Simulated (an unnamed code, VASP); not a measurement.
**SnTeS in two plane-wave programs**

Wanted: the spread between two codes on one cell, functional and k mesh. The cell is taken from a series of runs on this material, whose earlier steps may have relaxed, scaled, displaced or heated it; both programs get it as it stands.

Main program and level: unnamed code; plane waves, with VASP 6.6.1 beside it; PBE.

**1. The structure**

The cell holds 3 atoms: 1 Sn, 1 S and 1 Te. Its edges and angles: a = 4.051 Å, b = 4.051 Å, c = 30.000 Å, α = 90.0°, β = 90.0°, γ = 120.0°. Vacuum lies along c.

**2. The unnamed code: zone-centre phonons, PBE, pair 1**

The unnamed code runs on its PAW soft_1 files.

Second derivatives magnify differences that forces hide, and they need a tight electronic threshold.

The input, input.yaml:

```yaml
crystal:
  lattice:
    - [4.0508948915, 0.0, 0.0]
    - [-2.0254474457, 3.5081778841, 0.0]
    - [0.0, 0.0, 30.0]
  atoms:
    - { symbol: Sn, position: [0.0, 0.0, 0.3367611714] }
    - { symbol: S, position: [0.3333333333, 0.6666666667, 0.3828900084] }
    - { symbol: Te, position: [0.6666666667, 0.3333333333, 0.2770154869] }
  periodic: [true, true, false]
kpoints:
  mp_grid: { grid: [12, 12, 1] }
hamiltonian:
  xc: pbe
  pseudopotentials: { kind: paw, paw: { folder: soft_1 } }
scf:
  occupations: { method: methfessel_paxton, width: 0.2 }
output:
  eigenvalues: true
phonons:
  method: dfpt
```

The run is started by

```sh
$ dft run input.yaml --threads 8 --pin off --max-ram 16384MiB --backend cpu --events-out ev --progress --plain --runs-dir out
```

Numbers of over 12 decimals in the logs are rounded to 6 here.

The log of the run:

```text
Engine: dft, aarch64-unknown-linux-gnu
Pseudopotentials: kind: paw
Pseudopotential: Sn, paw, valence charge 14, recommended cutoff 420 eV (normal), soft_1/Sn.paw
Pseudopotential: S, paw, valence charge 6, recommended cutoff 420 eV (normal), soft_1/S.paw
Pseudopotential: Te, paw, valence charge 16, recommended cutoff 420 eV (normal), soft_1/Te.paw
Functional definition: PBE
  parameter kappa = 0.804
  parameter beta = 0.066725
  exchange = pbe_x(kappa = kappa, mu = beta*pi^2/3)
  correlation = pbe_c(beta = beta)
Crystal: 3 atoms, lattice volume = 426.338 Å³
Basis set: ecut = 420 eV, 8345 PW (Γ), exchange–correlation on 60×60×432 points (8 copies of the dense FFT grid, shifted against one another)
Bands: 22, of which v1, the nominal top of the filled ones, is band 18 counted from 1 (17 counted from 0)
Symmetry: 6 space group operations
k-points: 43 of 144 (irreducible under 2 space group operations, time reversal used)
Non-local potential: Sn, projectors of the file, l = 0: 2, l = 1: 2, l = 2: 2, l = 3: 1
Non-local potential: S, projectors of the file, l = 0: 2, l = 1: 2, l = 2: 1
Non-local potential: Te, projectors of the file, l = 0: 2, l = 1: 2, l = 2: 2, l = 3: 1
PAW form: soft (Blöchl's): semilocal exchange-correlation on the pseudo side does not see the compensation charge
PAW one-centre angular grid: Sn, 590 points (default); XC on 64 Gauss nodes
PAW one-centre angular grid: S, 110 points (default); XC on 64 Gauss nodes
PAW one-centre angular grid: Te, 590 points (default); XC on 64 Gauss nodes
Initial density: superposition of atomic densities (neutral atoms: chi_scale 0, normalization atom)
Initial wavefunctions: pseudopotential atomic-orbital guess
Functional: x = pbe(κ = 0.804, μ = 0.219515), c = pbe(β = 0.066725)
SCF iter   1: F=—  HF=-13907.166755 eV  |F-HF|=—  |Δ(HF+E_count)|=         —  Δρ=1.40e-2  dr2=1.88e0  ethr=3.10e-3  ⟨swp⟩=13.7  Hψ=7609  notcnv=0
preconditioner: auto → LDOS  [metal: Δε(μ)=0.050 eV  Ē_g=8.640 eV  σ=0.200 eV  W_gap=0.21  n_scr=34 (ndim 8)  ℏωp=7.2 eV  f_vac=0.758  D(μ)=0.81/eV (n_scr^D=4)  β→1.0]
SCF iter   2: F=—  HF=-13907.272361 eV  |F-HF|=—  |Δ(HF+E_count)|=   1.06e-1  S|Δr|=    0.00e0  Δρ=1.44e-2  dr2=3.93e0  ethr=3.10e-3  ⟨swp⟩=4.1  Hψ=2352  notcnv=0
SCF iter   3: F=—  HF=-13906.986906 eV  |F-HF|=—  |Δ(HF+E_count)|=   2.85e-1  S|Δr|=    0.00e0  Δρ=5.90e-3  dr2=2.44e0  ethr=3.10e-3  ⟨swp⟩=4.3  Hψ=2384  notcnv=0
SCF iter   4: F=—  HF=-13906.802647 eV  |F-HF|=—  |Δ(HF+E_count)|=   1.84e-1  S|Δr|=    0.00e0  Δρ=2.41e-3  dr2=3.15e-1  ethr=3.10e-3  ⟨swp⟩=2.6  Hψ=1335  notcnv=0
SCF iter   5: F=—  HF=-13906.772896 eV  |F-HF|=—  |Δ(HF+E_count)|=   2.98e-2  S|Δr|=    0.00e0  Δρ=3.98e-4  dr2=6.09e-3  ethr=8.74e-4  ⟨swp⟩=1.9  Hψ=1568  notcnv=0
SCF iter   6: F=—  HF=-13906.772364 eV  |F-HF|=—  |Δ(HF+E_count)|=   5.32e-4  S|Δr|=    0.00e0  Δρ=1.26e-4  dr2=1.45e-4  ethr=1.69e-5  ⟨swp⟩=2.7  Hψ=1586  notcnv=0
SCF iter   7: F=—  HF=-13906.772458 eV  |F-HF|=—  |Δ(HF+E_count)|=   9.33e-5  S|Δr|=    0.00e0  Δρ=3.83e-5  dr2=9.68e-6  ethr=4.03e-7  ⟨swp⟩=3.8  Hψ=2305  notcnv=0
SCF iter   8: F=—  HF=-13906.772456 eV  |F-HF|=—  |Δ(HF+E_count)|=   1.17e-6  S|Δr|=    0.00e0  Δρ=6.87e-6  dr2=4.23e-7  ethr=2.69e-8  ⟨swp⟩=3.6  Hψ=2138  notcnv=0
SCF iter   9: F=—  HF=-13906.772508 eV  |F-HF|=—  |Δ(HF+E_count)|=   5.11e-5  S|Δr|=    0.00e0  Δρ=2.25e-6  dr2=2.83e-8  ethr=1.17e-9  ⟨swp⟩=3.6  Hψ=2049  notcnv=0
SCF iter  10: F=—  HF=-13906.772508 eV  |F-HF|=—  |Δ(HF+E_count)|=   2.70e-8  S|Δr|=    0.00e0  Δρ=8.83e-7  dr2=8.34e-9  ethr=7.87e-11  ⟨swp⟩=3.8  Hψ=2017  notcnv=0
SCF iter  11: F=—  HF=-13906.772508 eV  |F-HF|=—  |Δ(HF+E_count)|=   1.47e-9  S|Δr|=    0.00e0  Δρ=1.73e-7  dr2=1.80e-10  ethr=2.32e-11  ⟨swp⟩=3.5  Hψ=2023  notcnv=0
SCF iter  12: F=—  HF=-13906.772508 eV  |F-HF|=—  |Δ(HF+E_count)|=  8.15e-10  S|Δr|=    0.00e0  Δρ=4.61e-8  dr2=1.20e-11  ethr=1.00e-12  ⟨swp⟩=3.1  Hψ=1924  notcnv=0
SCF iter  13: F=-13906.772508 eV  HF=-13906.772508 eV  |F-HF|=2.55e-11  |Δ(HF+E_count)|=  3.26e-10  S|Δr|=    0.00e0  Δρ=1.50e-8  dr2=8.06e-13  ethr=1.00e-12  ⟨swp⟩=14.0  Hψ=6998  notcnv=0
SCF 1 converged in 13 iterations: F = -13906.772508 eV  dr2 = 8.06e-13
  greatest PAW one-centre occupation: 0.998 electrons in one spin orbital (limit 2), on the Te atom at site 2 (counted from 0), in its partial waves of l = 2
DFPT response loops at Γ: preconditioner auto → none (partly filled bands, converged f_vac=0.763); β = 0.50; Broyden in place of MSR1
SCF converged after 13 iterations
Stability not checked: this state was not tested for a lower state beside it, because cold or Methfessel-Paxton smearing, or corrected tetrahedra, fill the levels in a way that the test cannot read (fill_not_monotonic; see scf.lower_state_search)
Free energy (F): -13906.772508 eV
Harris-Foulkes:  -13906.772508 eV  (|F-HF|=2.55e-11)
Internal energy: -13906.773000 eV  (E = F + TS)
E sigma→0 (E₀):  -13906.772631 eV
Entropy (-TS):   0.000492 eV (0.164 meV/atom)
Fermi energy:    -5.560274 eV
--- Per-component energies (eV) ---
  E_band       = -857.490190
  E_kinetic    = 442.137200
  E_local      = -52451.834550  (includes V_loc(G=0)·N_el)
  E_nonlocal   = 245.142322
  E_hartree    = 25949.964008
  E_xc         = -334.331279
  E_vxc        = -261.075130  (∫ρ·V_xc dr)
  E_paw        = -9650.918161  (= ΣΔE_a)
  E_vpaw       = -731.788460  (= ΣTr[D̂ρ^β])
  E_aug_tail   = 0.000391  (compensation charges beyond the density's cutoff)
  E_ewald      = 21893.067068
  E_smearing   = 0.000492  (= −TS)
  E_closure    = -0.000000  (closes the sum)
  Σ components = -13906.772508   (vs F -13906.772508, Δ=0.00e0)
--- Band table (eV; the first three rows and the last of 43) ---
  k-point 0: bands = [... 14 lower, -7.2730, -6.8223, -5.5736, -5.5736, -5.2201, -2.9341, -2.0188, -2.0188]
  k-point 1: bands = [... 14 lower, -7.3734, -6.8012, -6.0974, -5.6179, -4.8723, -2.6140, -2.0140, -1.8728]
  k-point 2: bands = [... 14 lower, -7.6218, -6.9695, -6.7066, -5.7370, -4.5279, -2.6070, -1.5152, -1.3710]
  k-point 42: bands = [... 14 lower, -9.0382, -8.2165, -6.9993, -6.3630, -4.5314, -1.5301, -0.9022, -0.5075]
--- Phonons (Γ-DFPT): 6 representative perturbations + reference, on 43 of 144 k-points (Σ response iterations 27) ---
  k mesh reduced under 2 symmetry operations, with k and −k counted as one. Each operation leaves every solved perturbation unchanged. A smaller set is not used because it would not reduce the number of displacements times k-points to solve
  ASR residual: 3.386e-5 → 0.000e0 eV/Å²; symmetrization residual: 2.158e-5 eV/Å²
  ASR residual per site (eV/Å²): 6.81e-6 2.85e-5 3.39e-5
  Γ frequencies (cm⁻¹): 0.00 0.00 0.00 87.14 87.14 128.94 128.94 139.88 261.74
  non-analytic LO–TO correction: not included (Born effective charges unavailable; polar crystals: no LO–TO splitting at Γ)
```

Elapsed: 93 s, on 8 threads of Arm Neoverse N1, shared host; peak memory 2 GiB.

[end of part 1 of 3]

[Lines on the potential files, build, host, timing and source positions are cut from VASP's logs without a mark.]

[Logs are printed without paths, hosts, clocks, repeated set-up lines and the standing remarks that a program may print on its own settings, such as how far it seeks lower states.]

[Hosts, paths, dates, database ids (printed as entryN), source tags and the programs' standing remarks are cut or masked in the printed files.]

[VASP runs that did not converge can be left out without a line of their own.]
